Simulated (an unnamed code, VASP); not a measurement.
# ZnSe (Stilleite): VASP beside the unnamed code, part 2 of 2

Aim: how closely do two programs agree when they are given the same cell, functional and k mesh? The cell is taken from a series of runs on this material, whose earlier steps may have relaxed, scaled, displaced or heated it; both programs get it as it stands.

VASP 6.6.1 and the unnamed code.

So far: The starting structure; VASP: G0W0 gap, PBE0 form with 5 % exact exchange.

## Step 3: unnamed code: G0W0 gap, PBE0 form with 5 % exact exchange

Level of this step: the unnamed code beside VASP: G0W0 on Kohn-Sham DFT, plane waves, PBE0 form with 5 % exact exchange (unnamed code).

The unnamed code runs on its PAW soft_1 files.

The same cell, functional and mesh now go to the unnamed code, which takes its cutoff from its data sets.

Contents of input.yaml:

```yaml
crystal:
  lattice:
    - [0.0, 2.8338, 2.8338]
    - [2.8338, 0.0, 2.8338]
    - [2.8338, 2.8338, 0.0]
  atoms:
    - { symbol: Zn, position: [0.0, 0.0, 0.0] }
    - { symbol: Se, position: [0.25, 0.25, 0.25] }
kpoints:
  mp_grid: { grid: [6, 6, 6] }
hamiltonian:
  xc: { exchange: pbe, correlation: pbe, exx: { coeff: 0.05 } }
  pseudopotentials: { kind: paw, paw: { folder: soft_1 } }
scf:
  occupations: { method: fixed }
gw:
  n_empty_bands: 189
  ecut_chi: 150.0
  qp_bands: [v2, c2]
  qp_kpoints: band_edges
  screening: { model: contour_deformation }
```

Command:

```
$ dft run input.yaml --threads 3 --pin off --max-ram 92160MiB --backend cuda --events-out ev --progress --plain --runs-dir out --devices 1 --max-vram 13GiB
```

Numbers of over 12 decimals in the logs are rounded to 6 here.

The program printed:

```text
GPUs: using 1 of 1 available (devices: 1).
Engine: dft, x86_64-unknown-linux-gnu
Pseudopotentials: kind: paw
Pseudopotential: Zn, paw, valence charge 12, recommended cutoff 420 eV (normal), soft_1/Zn.paw
Pseudopotential: Se, paw, valence charge 16, recommended cutoff 420 eV (normal), soft_1/Se.paw
Functional definition: unnamed
  parameter a_1 = 0.05
  exchange = (1 - a_1)*pbe_x + a_1*exact_x
  correlation = pbe_c
davidson cushion auto → on  (no smearing: the cushion is to keep the highest requested band from converging to the state above it; pin scf.eigensolver.cushion to override)
device memory: the entry about to start is reckoned to put 0.5 GiB on a device that reports 59.4 GiB free (of which the cap on the GPU budget leaves the run 13.0 GiB)
GPU FFT provider: cuFFT
GPU libraries: cuBLAS 13.8.2, cuFFT 12.4.0, cuSOLVER 12.3.4
Crystal: 2 atoms, lattice volume = 45.513 Å³
Basis set: ecut = 420 eV, 893 PW (Γ)
Bands: 18, of which v1, the nominal top of the filled ones, is band 14 counted from 1 (13 counted from 0)
Symmetry: 24 space group operations
Space group: F-43m (ITA 216), of the structure as read, at distance tolerance 3.6e-5 Å
k-points: 16 of 216 (time reversal used)
Non-local potential: Zn, projectors of the file, l = 0: 2, l = 1: 2, l = 2: 3, l = 3: 1
Non-local potential: Se, projectors of the file, l = 0: 2, l = 1: 2, l = 2: 3, l = 3: 1
PAW form: soft (Blöchl's): semilocal exchange-correlation on the pseudo side does not see the compensation charge
PAW frozen core: Zn, regenerated for the run's functional, and the local potential with it (the file was generated under x = pbe(κ = 0.804, μ = 0.219515), c = pbe(β = 0.066725))
PAW frozen core: Se, regenerated for the run's functional, and the local potential with it (the file was generated under x = pbe(κ = 0.804, μ = 0.219515), c = pbe(β = 0.066725))
PAW one-centre angular grid: Zn, 590 points (default); XC on 64 Gauss nodes
PAW one-centre angular grid: Se, 590 points (default); XC on 64 Gauss nodes
Initial density: superposition of atomic densities (chi_scale 0.1, normalization cell, long waves kept (reshape's long-wave potential 0.00 eV rms))
Initial wavefunctions: pseudopotential atomic-orbital guess
GPU buffer pool allocated for 19683 grid points (all kernels)
GPU transforms: local potential and band sums: pruned to the plane-wave sphere, on 25×27×27
Functional: x = pbe(κ = 0.804, μ = 0.219515), c = pbe(β = 0.066725), warm-up for x = 0.95 pbe(κ = 0.804, μ = 0.219515) + 0.05 exact, c = pbe(β = 0.066725)
SCF iter   1: F=—  HF=-8789.845521 eV  |F-HF|=—  |Δ(HF+E_count)|=         —  Δρ=6.40e-2  dr2=1.12e0  ethr=1.00e-1  ⟨swp⟩=6.8  Hψ=996  notcnv=0
preconditioner: auto → none  [insulator: Δε(μ)=1.154 eV  Ē_g=12.813 eV  n_scr=14 (ndim 8)  ℏωp=23.4 eV  f_vac=0.060]
SCF iter   2: F=—  HF=-8789.639244 eV  |F-HF|=—  |Δ(HF+E_count)|=   2.06e-1  Δρ=2.86e-2  dr2=2.40e-1  ethr=4.01e-3  ⟨swp⟩=4.1  Hψ=873  notcnv=0
SCF iter   3: F=—  HF=-8789.537097 eV  |F-HF|=—  |Δ(HF+E_count)|=   1.02e-1  Δρ=1.21e-2  dr2=3.59e-2  ethr=8.56e-4  ⟨swp⟩=3.1  Hψ=796  notcnv=0
iter 4 solved again at ethr=5.93e-6 eV; its pass at ethr=1.28e-4 eV (dr2=1.66e-3 eV) is discarded
SCF iter   4: F=—  HF=-8789.532412 eV  |F-HF|=—  |Δ(HF+E_count)|=   4.69e-3  Δρ=2.43e-3  dr2=1.59e-3  ethr=5.93e-6  ⟨swp⟩=4.0  Hψ=1581  notcnv=0
SCF iter   5: F=—  HF=-8789.532849 eV  |F-HF|=—  |Δ(HF+E_count)|=   4.37e-4  Δρ=9.92e-4  dr2=2.80e-4  ethr=5.67e-6  ⟨swp⟩=3.3  Hψ=831  notcnv=0
SCF iter   6: F=-8789.532940 eV  HF=-8789.532945 eV  |F-HF|=5.18e-6  |Δ(HF+E_count)|=   9.59e-5  Δρ=9.27e-5  dr2=2.23e-6  ethr=1.00e-6  ⟨swp⟩=3.1  Hψ=769  notcnv=0
SCF 1 stopped early in 6 iterations: F = -8789.532940 eV  dr2 = 2.23e-6
  greatest PAW one-centre occupation: 1.000 electrons in one spin orbital (limit 2), on the Se atom at site 1 (counted from 0), in its partial waves of l = 2
device memory: the entry about to start is reckoned to put 1.2 GiB on a device that reports 61.1 GiB free (of which the cap on the GPU budget leaves the run 13.0 GiB)
GPU FFT provider: cuFFT
GPU libraries: cuBLAS 13.8.2, cuFFT 12.4.0, cuSOLVER 12.3.4
Initial density: handed on by an earlier stage of this run
Initial wavefunctions: those handed on with the density
GPU buffer pool allocated for 19683 grid points (all kernels)
GPU transforms: local potential and band sums: pruned to the plane-wave sphere, on 25×27×27
Functional: x = 0.95 pbe(κ = 0.804, μ = 0.219515) + 0.05 exact, c = pbe(β = 0.066725)
[...]
GPU FFT provider: cuFFT
GPU libraries: cuBLAS 13.8.2, cuFFT 12.4.0, cuSOLVER 12.3.4
GPU buffer pool allocated for 19683 grid points (all kernels)
GPU transforms: local potential and band sums: pruned to the plane-wave sphere, on 25×27×27
Exchange kernel: α = 0.0500, full range, Wigner–Seitz truncation, v(0) = 15908.8832 eV·Å³, q-mesh 6×6×6, nearest image of the exchange supercell L = 24.05 Å, pair-density grid 15×15×15, without the augmentation charges, whose exchange is taken in its separable form by FFT convolution over the k-point mesh (sized by the pseudopotential files, 24×24×24 at the most), smooth part of the exact exchange by density-matrix convolution in up to 3.18 GiB of GPU memory as planned if the GPU has room (build and FFT work areas not counted)
Frozen-core exchange: fock
[...]
NSCF: frozen V_eff on 1 k-points
device memory: the entry about to start is reckoned to put 0.3 GiB on a device that reports 52.5 GiB free (of which the cap on the GPU budget leaves the run 13.0 GiB)
NSCF: frozen V_eff on 1 k-points
hybrid SCF converged: 2 outer / 7 inner (+6 warm-up), last move |dexx| = 8.17e-10 eV, tail = 5.25e-9 eV
Stability not checked: this state was not tested for a lower state beside it, because the functional holds exact exchange (a hybrid, or Hartree-Fock), whose exchange loop this test does not read (fock_operator; see scf.lower_state_search)
Free energy (F): -8789.846699 eV
Frozen-core exchange: fock
Harris-Foulkes:  -8789.846699 eV  (|F-HF|=3.82e-10)
Internal energy: -8789.846699 eV  (E = F + TS)
E sigma→0 (E₀):  -8789.846699 eV
Fermi energy:    6.350326 eV
--- Per-component energies (eV) ---
  E_band       = -405.023057
  E_kinetic    = 258.061318
  E_local      = -4842.414990  (includes V_loc(G=0)·N_el)
  E_nonlocal   = 467.197004
  E_hartree    = 2240.740992
  E_xc         = -155.974787
  E_vxc        = -134.916808  (∫ρ·V_xc dr)
  E_exx        = -24.282407  (= α·E_x^exact, valence–valence)
  E_paw        = -4012.131186  (= ΣΔE_a)
  E_vpaw       = -585.864697  (= ΣTr[D̂ρ^β])
  E_aug_tail   = -0.000658  (compensation charges beyond the density's cutoff)
  E_ewald      = -2720.942845
  E_core_change = -0.099139  (= ΣΔE_core)
  E_smearing   = -0.000000  (= −TS)
  E_closure    = -0.000000  (closes the sum)
  Σ components = -8789.846699   (vs F -8789.846699, Δ=0.00e0)
--- Band table (eV; the first three rows and the last of 16) ---
  k-point 0: bands = [... 10 lower, -0.1843, 6.3503, 6.3503, 6.3503, 7.9702, 12.5200]
  k-point 1: bands = [... 10 lower, -0.1861, 4.4256, 6.0936, 6.0936, 9.2363, 12.5814]
  k-point 2: bands = [... 10 lower, -0.1784, 2.2039, 5.6579, 5.6579, 9.3752, 13.1984]
  k-point 15: bands = [... 10 lower, 0.0944, 1.5612, 3.6690, 3.7595, 11.1397, 11.5260]
  guard bands above this table: 2 of the run's 18 bands. The solve was not asked for them (output.publish_guard_bands: true or output.eigenvalues: true publishes all)
--- G₀W₀: contour deformation, 7 samples at zero and on the imaginary axis and 3 off it, 216 q-points, 189 empty bands' worth ---
  eigenvalues of the whole cell's RPA ε∞ on this k-mesh (on a slab, of 1 + 4πα/V) = 7.2563, 7.2563, 7.2563; static W/v taken at q = 0 is 0.137812
  bands read: the sum over 203 bands ends inside a degenerate multiplet in 3 slots, whose members it reads at an even weight; the widest, k=1: bands 203 to 204 (counted from 1) at 1/2 each
  gw.qp_kpoints: band_edges: 9 of 16 stored k-points solved, in 1 pass; an edge of the gap read off the rows below is read off those points alone
    valence top: of the k-points left out ik 7 came nearest to being solved in a further pass, in band 14 (counted from 1, as in the quasiparticle table): it holds the edge there only if its correction is more favourable than any solved in that band by at least 0.915 eV; those differ by 0.086 eV
    conduction bottom: of the k-points left out ik 10 came nearest to being solved in a further pass, in band 15 (counted from 1, as in the quasiparticle table): it holds the edge there only if its correction is more favourable than any solved in that band by at least 1.886 eV; those differ by 0.354 eV
    ik  band        ε_KS         Σx   Σc(E_QP)       V_xc       Z   E_QP_lin       E_QP  E_QP is
     0    13      6.3503   -21.5724     1.9796   -18.8768  0.7763     5.6251     5.6344  root
     0    14      6.3503   -21.5724     1.9796   -18.8768  0.7763     5.6251     5.6344  root
     0    15      7.9702    -9.6813    -3.7255   -13.6246  0.8037     8.1887     8.1881  root
     0    16     12.5200    -6.9275    -4.3444   -11.4449  0.7861    12.6935    12.6930  root
     1    13      6.0936   -21.1271     2.0145   -18.3837  0.7749     5.3547     5.3647  root
     1    14      6.0936   -21.1271     2.0145   -18.3837  0.7749     5.3547     5.3647  root
     1    15      9.2363    -9.8557    -3.8012   -13.8621  0.7968     9.4420     9.4414  root
     1    16     12.5814    -7.6222    -4.3287   -12.0872  0.7832    12.7179    12.7176  root
     2    13      5.6579   -20.4523     2.0911   -17.6102  0.7721     4.8959     4.9070  root
     2    14      5.6579   -20.4523     2.0911   -17.6102  0.7721     4.8959     4.9070  root
     2    15      9.3752    -8.7893    -3.9276   -12.9444  0.7992     9.6035     9.6027  root
     2    16     13.1984    -7.1179    -4.4230   -11.6950  0.7785    13.3529    13.3524  root
     3    13      5.4671   -20.1507     2.1217   -17.2690  0.7708     4.6955     4.7072  root
     3    14      5.4671   -20.1507     2.1217   -17.2690  0.7708     4.6955     4.7072  root
     3    15      9.2355    -8.8385    -3.8730   -12.9336  0.8003     9.4583     9.4576  root
     3    16     13.0975    -7.0952    -4.3312   -11.5601  0.7813    13.2315    13.2311  root
     4    13      5.6501   -20.4804     2.0947   -17.6362  0.7722     4.8896     4.9007  root
     4    14      5.6501   -20.4804     2.0947   -17.6362  0.7722     4.8896     4.9007  root
     4    15      9.9709   -10.6865    -3.8683   -14.7683  0.7900    10.1852    10.1845  root
     4    16     11.3695    -6.6491    -4.0995   -10.8583  0.7963    11.4793    11.4791  root
     6    13      4.4250   -19.4405     2.3492   -16.3174  0.7621     3.6370     3.6511  root
     6    14      5.0771   -19.6276     2.1983   -16.6536  0.7678     4.2886     4.3014  root
     6    15     10.3439    -9.1040    -4.0034   -13.3256  0.7932    10.5629    10.5621  root
     6    16     12.4671    -7.1629    -4.2515   -11.5005  0.7842    12.5533    12.5531  root
[...]
9    13      4.5802   -19.0045     2.3093   -15.9032  0.7630     3.7736     3.7881  root
     9    14      4.5802   -19.0045     2.3093   -15.9032  0.7630     3.7736     3.7881  root
     9    15     10.0918    -6.8864    -3.7484   -10.6571  0.8041    10.1141    10.1141  root
     9    16     10.6110    -8.8361    -3.9760   -12.9799  0.7923    10.7793    10.7789  root
    12    13      4.1279   -18.1946     2.3630   -15.0296  0.7585     3.3100     3.3258  root
    12    14      4.1279   -18.1946     2.3630   -15.0296  0.7585     3.3100     3.3258  root
    12    15      9.6375    -6.9529    -3.5519   -10.4335  0.8072     9.5663     9.5662  root
    12    16     10.1499    -8.8317    -3.7934   -12.7930  0.7972    10.3182    10.3178  root
```

It took 59 s on 1 × NVIDIA H100 80GB HBM3 (shared by up to 6 runs) with 3 threads of AMD EPYC 7R13 (Zen 3), shared host; peak memory 1.4 GiB.

Reading the cycles: dr2 is the Hartree energy of the density residual (eV), the measure of convergence; HF is the Harris–Foulkes estimate of the energy, which meets the free energy F at convergence.

## Step 4: Side by side

Known differences besides the potentials themselves: exact exchange at q = 0 is treated differently, which shows on coarse meshes; VASP keeps PBE cores, the unnamed code makes them for the functional; fixed occupations in the unnamed code, narrow Gaussian smearing in VASP; the data sets hold 28 valence electrons in the unnamed code (on its PAW soft_1 files) and 26 in VASP; the cutoff is 420 eV in the unnamed code and 430 eV in VASP; the unnamed code integrates over frequency by contour deformation, VASP on a grid of NOMEGA points; the unnamed code's G0W0 levels solve the quasiparticle equation, VASP's are linearised. Total energies have different zeros and are not compared.

Both answers:

| quantity | unnamed code | VASP | difference |
| --- | --- | --- | --- |
| G0W0 gap on the mesh (eV) | 2.55 | 3.33 | -0.78 |
| Kohn-Sham gap under it (eV) | 1.62 | 3.03 | -1.41 |

VASP's log warns that its frequency grid doesn't suit quasiparticle energies on this mesh.

## Step 5: Outcome

* difference in G0W0 gap on the mesh (G0W0 gap, PBE0 form with 5 % exact exchange): -0.78 eV

What this shows: The difference in G0W0 gap on the mesh is -0.78 eV (G0W0 gap, PBE0 form with 5 % exact exchange). The data sets hold unlike numbers of valence electrons (28 in the unnamed code and 26 in VASP), so part of the differences comes from the potentials. Part of the difference in the G0W0 gap can come from VASP's linearised levels. Such differences can come from data sets, numerical settings and the points named under the comparisons, not from the functional's error against experiment.

## Correction: the share of exact exchange, and the frequency grid

The input and log of the run discussed here aren't shown above.

The two programs did not start from the same functional. The comparison was meant to have 5 % exact exchange, as the headings say and as the unnamed code was given, but the INCAR of VASP's G0W0 run has AEXX = 0.25. That is a valid input, so VASP had no reason to object, and the first comparison says nothing about the programs. The ground state, the empty bands and the GW step all have to be run again with the right share.

The frequency grid needs mending too. The log has this warning:

```text
 -----------------------------------------------------------------------------
|                                                                             |
|           W    W    AA    RRRRR   N    N  II  N    N   GGGG   !!!           |
|           W    W   A  A   R    R  NN   N  II  NN   N  G    G  !!!           |
|           W    W  A    A  R    R  N N  N  II  N N  N  G       !!!           |
|           W WW W  AAAAAA  RRRRR   N  N N  II  N  N N  G  GGG   !            |
|           WW  WW  A    A  R   R   N   NN  II  N   NN  G    G                |
|           W    W  A    A  R    R  N    N  II  N    N   GGGG   !!!           |
|                                                                             |
|     Automatic setting of frequency mesh for GW failed. Frequency mesh       |
|     properly not suitable for determining QP energies. Consider             |
|     increasing number of kpoints.                                           |
|                                                                             |
 -----------------------------------------------------------------------------
```

With NOMEGA = 64 and the range left to VASP, the grid reaches 314 eV, and near 10 eV its points lie 1.35 eV apart. Its first step, 1.42 eV, is too large beside a starting gap of 3.03 eV. The warning suggests more k points, but the grid itself can be refined on the same mesh. A coarse grid also brings a wide broadening, because the default CSHIFT goes as OMEGAMAX/NOMEGA, and that shifts the quasiparticle levels.

The cure is more frequencies, with the end of the grid's dense part (OMEGAMAX) set by hand. CSHIFT is fixed as well, or the broadening would change with every grid. After a fresh ground state and empty bands, the GW step runs with these changes:

```diff
-AEXX = 0.25
+AEXX = 0.05
-NOMEGA = 64
+NOMEGA = 384
+MAXMEM = 1400
+OMEGAMAX = 30
+CSHIFT = 0.2
```

MAXMEM only caps each rank's memory. Started by `mpirun -np 26 vasp_std`, it gives these band edges in OUTCAR:

```text
 k-point   1 :       0.0000    0.0000    0.0000
  band No.  KS-energies  QP-energies   sigma(KS)   V_xc(KS)     V^pw_x(r,r')   Z            occupation Imag(sigma)
    ...
     13       2.3823       1.7093     -15.8858     -15.0155     -17.6840       0.7733       2.0000       0.0294
     14       3.9919       4.2145     -10.6064     -10.8847      -6.9641       0.7998       0.0000      -0.0357
```

The series that tests it:

| run | NOMEGA | OMEGAMAX (eV) | CSHIFT (eV) | spacing near 10 eV (eV) | grid warning | gap (eV) |
| --- | --- | --- | --- | --- | --- | --- |
| first run | 64 | default | default | 1.35 | yes | 3.331 |
| with AEXX mended | 64 | default | default | 1.29 | yes | 2.809 |
| test | 192 | 30 | 0.4 | 0.30 | no | 2.521 |
| test | 192 | 30 | 0.2 | 0.30 | no | 2.505 |
| rerun | 384 | 30 | 0.2 | 0.15 | no | 2.505 |

Doubling the grid from 192 to 384 points moves the gap by under 1 meV, and the warning is gone. Halving the broadening from 0.4 to 0.2 eV moves it by 16 meV. That leaves about 0.02 eV of doubt from the frequency integration. The first run was on 8 MPI ranks of AMD EPYC 9R45 (Zen 5), shared host. The new runs used another build of VASP 6.6.1, on 26 MPI ranks of AMD EPYC (Zen 4) in a virtual machine, shared host.

The quasiparticle gap on this mesh is 2.51 eV, not 3.33 eV: the first set-up put it 0.83 eV (33 %) too high. Convergence in the bands, the response cutoff and the k mesh is a separate matter, which this test doesn't settle.

Beside the unnamed code, whose run is unchanged:

| quantity (eV) | unnamed code | VASP, first | VASP, rerun | difference, first | difference, rerun |
| --- | --- | --- | --- | --- | --- |
| G0W0 gap | 2.55 | 3.33 | 2.51 | -0.78 | +0.05 |
| starting gap | 1.62 | 3.03 | 1.61 | -1.41 | +0.01 |

The two programs' G0W0 gaps were 0.78 eV apart, and now are 0.05 eV apart. Most of the first difference came from VASP's set-up.

[Lines on the potential files, build, host, timing and source positions are cut from VASP's logs without a mark.]

[Logs are printed without paths, hosts, clocks, repeated set-up lines and the standing remarks that a program may print on its own settings, such as how far it seeks lower states.]

[Hosts, paths, dates, database ids (printed as entryN), source tags and the programs' standing remarks are cut or masked in the printed files.]
